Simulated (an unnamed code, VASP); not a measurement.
Ir3Ru4: VASP beside the unnamed code

```
CELL_PARAMETERS angstrom
4.85681 0.00000 0.00000
0.00000 4.85681 0.00000
0.00000 0.00000 4.85681
ATOMIC_POSITIONS crystal
Ru 0.50000 0.00000 0.00000
Ru 0.00000 0.50000 0.00000
Ru 0.00000 0.00000 0.50000
Ru 0.50000 0.50000 0.50000
Ir 0.00000 0.50000 0.50000
Ir 0.50000 0.00000 0.50000
Ir 0.50000 0.50000 0.00000
```

Alike in both runs: task single point; functional PBE; k mesh 4 × 4 × 4; occupations gaussian, width 0.1 eV; no spin polarisation.

|  | VASP | unnamed code |
| --- | --- | --- |
| version | VASP 6.6.1 | unnamed code |
| potentials or method | VASP PAW PBE potentials, release 64 (Ru_pv, Ir), cutoff 520 eV | scalar-relativistic, plane waves, PAW |
| valence electrons in the cell | 83 | 115 |

The unnamed code gave:

- gap on the k mesh at the Fermi level (eV): none
- pressure (GPa): 21.9

Estimate VASP's values.

gap on the k mesh at the Fermi level (eV): none; pressure (GPa): 22.4.

A gap of «none» marks a metal or a gap that the smearing closes. VASP's potentials hold 83 valence electrons a cell and the unnamed code's 115, so a difference there can come from the potentials and not from the codes.

Spin-orbit coupling is off throughout. Noted on VASP's run: too few bands were computed for a metal, which may touch its energy and stress.

How long it took:

- unnamed code: 3 s of wall time on 1 thread of an Intel Xeon 6975P-C (Granite Rapids), started by `dft run input.yaml --threads 1 --pin off --max-ram 2560MiB --backend cpu --events-out ev --progress --plain --runs-dir out`.

Each time is that of a single run on a shared host, so it is rough. A time includes anything else that the run computed. The unnamed code was a development build.

A closer look at the VASP input:

The output of the VASP run above holds a warning:

```
Your highest band is occupied at some k-points! Unless you are
performing a calculation for an insulator or semiconductor, without
unoccupied bands, you have included TOO FEW BANDS!! Please increase
the parameter NBANDS in file INCAR to ensure that the highest band
is unoccupied at all k-points. It is always recommended to include
a few unoccupied bands to accelerate the convergence of
molecular-dynamics runs (even for insulators or semiconductors),
since the presence of unoccupied bands improves wavefunction
prediction and helps to suppress 'band-crossings'.
```

With 50 bands the highest one wasn't always empty. A run without an empty band can't tell whether further states should be occupied, and if they should, its results are off.

So the calculation was run again with this line in the INCAR, and nothing else changed:

```
NBANDS = 70
```

The warning no longer appears.

|  | first run | second run |
| --- | --- | --- |
| pressure (GPa) | 22.36 | 22.36 |

Here the values hardly move, which could only be known by checking.

Both runs used VASP 6.6.1, the later one in a build with local bug fixes.
